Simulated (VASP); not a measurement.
Write the native input for VASP 6.6.1 that does the following.

```yaml
Task: single point
Functional: PBE
Potentials_or_basis: VASP PAW PBE potentials, release 64 (Fe, O)
Cutoff: 520 eV
k_mesh: 1 × 1 × 11
Occupations: gaussian, width 0.05 eV
Spin: collinear spin, ferromagnetic start
Starting_moments: "[3.79, 3.79, 3.79, 3.79, 3.79, 3.79, 3.79, 3.79, 3.79, 3.79, 0.35, 0.35, 0.35, 0.35, 0.35, 0.35, 0.35, 0.35, 0.35, 0.35] μB"
Dipole_correction: no
Further_INCAR_settings: LREAL = Auto; ALGO = Normal; EDIFF = 1e-07; NBANDS = 90
```

The structure of FeO lies in POSCAR:

```
FeO
1.0
   16.6000000000      0.0000000000      0.0000000000
    0.0000000000     15.8000000000      0.0000000000
    0.0000000000      0.0000000000      2.9475095887
Fe O
10 10
Direct
    0.5582903607      0.5582564575      0.0000000000
    0.5483140910      0.3126170126      0.0000000000
    0.4516859090      0.6873829874      0.5000000000
    0.4417096393      0.4417435425      0.5000000000
    0.2902802381      0.4322826026      0.5000000000
    0.6269079187      0.6773092911      0.5000000000
    0.6983103418      0.4013076335      0.5000000000
    0.3016896582      0.5986923665      0.0000000000
    0.3730920813      0.3226907089      0.0000000000
    0.7097197619      0.5677173974      0.0000000000
    0.2436502884      0.5579420046      0.5000000000
    0.6405198816      0.5163525759      0.5000000000
    0.6255641530      0.3084227774      0.5000000000
    0.3744358470      0.6915772226      0.0000000000
    0.3594801184      0.4836474241      0.0000000000
    0.7563497116      0.4420579954      0.0000000000
    0.5484886378      0.7056579411      0.0000000000
    0.5196289350      0.4311943976      0.0000000000
    0.4803710650      0.5688056024      0.5000000000
    0.4515113622      0.2943420589      0.5000000000
```

These files were run (other wordings do the same):

INCAR

```
PREC = Accurate ; ENCUT = 520
EDIFF = 1E-7 ; ISMEAR = 0
SIGMA = 0.05 ; LREAL = Auto
LASPH = True ; NELM = 150
ALGO = Normal ; ISIF = 2
LWAVE = False ; LCHARG = False
ISPIN = 2 ; MAGMOM = 3.79 3.79 3.79 3.79 3.79 3.79 3.79 3.79 3.79 3.79 0.35 0.35 0.35 0.35 0.35 0.35 0.35 0.35 0.35 0.35
LORBIT = 11 ; LMAXMIX = 4
GGA = PE ; NBANDS = 90
LUSENCCL = False
```

KPOINTS

```
Automatic mesh
0
Gamma
  1 1 11
```

Potentials or basis: VASP PAW PBE potentials, release 64 (Fe, O).

The run is started by

```bash
$ cat potpaw_PBE.64/Fe/POTCAR potpaw_PBE.64/O/POTCAR > POTCAR
$ mpirun -np 1 vasp_std > vasp.out
```

It gave:

```yaml
Largest_force: 0.091 eV/Å
Net_moment: 38.84 μB per cell
Site_moments: Fe +3.35, +3.67, +3.29, +3.18, +3.61 (equal values listed once); O +0.35, +0.33, +0.29, +0.30 (equal values listed once) μB
Valence_electrons_inside_the_program's_atomic_spheres: Fe 6.95, 6.80, 6.82 (equal values listed once); O 4.97, 4.99, 4.98, 4.95, 5.03 (equal values listed once)
```

Caveat: the highest band isn't always empty, so the run may have too few bands; the run started ferromagnetic, and an antiferromagnetic order may lie lower in energy.

Wall time 14 min on 1 × NVIDIA H100 80GB with 1 thread of Intel(R) Xeon(R) Platinum 8481C CPU @ 2.70GHz (Sapphire Rapids), with other jobs on the host, peak memory 2 GiB.

Checking the settings:

The output of the VASP run above holds a warning:

```
Your highest band is occupied at some k-points! Unless you are
performing a calculation for an insulator or semiconductor, without
unoccupied bands, you have included TOO FEW BANDS!! Please increase
the parameter NBANDS in file INCAR to ensure that the highest band
is unoccupied at all k-points. It is always recommended to include
a few unoccupied bands to accelerate the convergence of
molecular-dynamics runs (even for insulators or semiconductors),
since the presence of unoccupied bands improves wavefunction
prediction and helps to suppress 'band-crossings'.
```

With 90 bands the highest one wasn't always empty. A run without an empty band can't tell whether further states should be occupied, and if they should, its results are off.

So the calculation was run again with this line in the INCAR, all else as before:

```
NBANDS = 126
```

The warning no longer appears.

|  | first run | second run |
| --- | --- | --- |
| size of the cell's net moment (μB) | 38.84 | 38.84 |
| largest force on an atom (eV/Å) | 0.091 | 0.091 |

Here the values hardly move, which could only be known by checking.

Both runs used VASP 6.6.1, the later one in a build with local bug fixes. The second took 51 min on one core of an Intel Xeon 6975P-C, on a shared host.
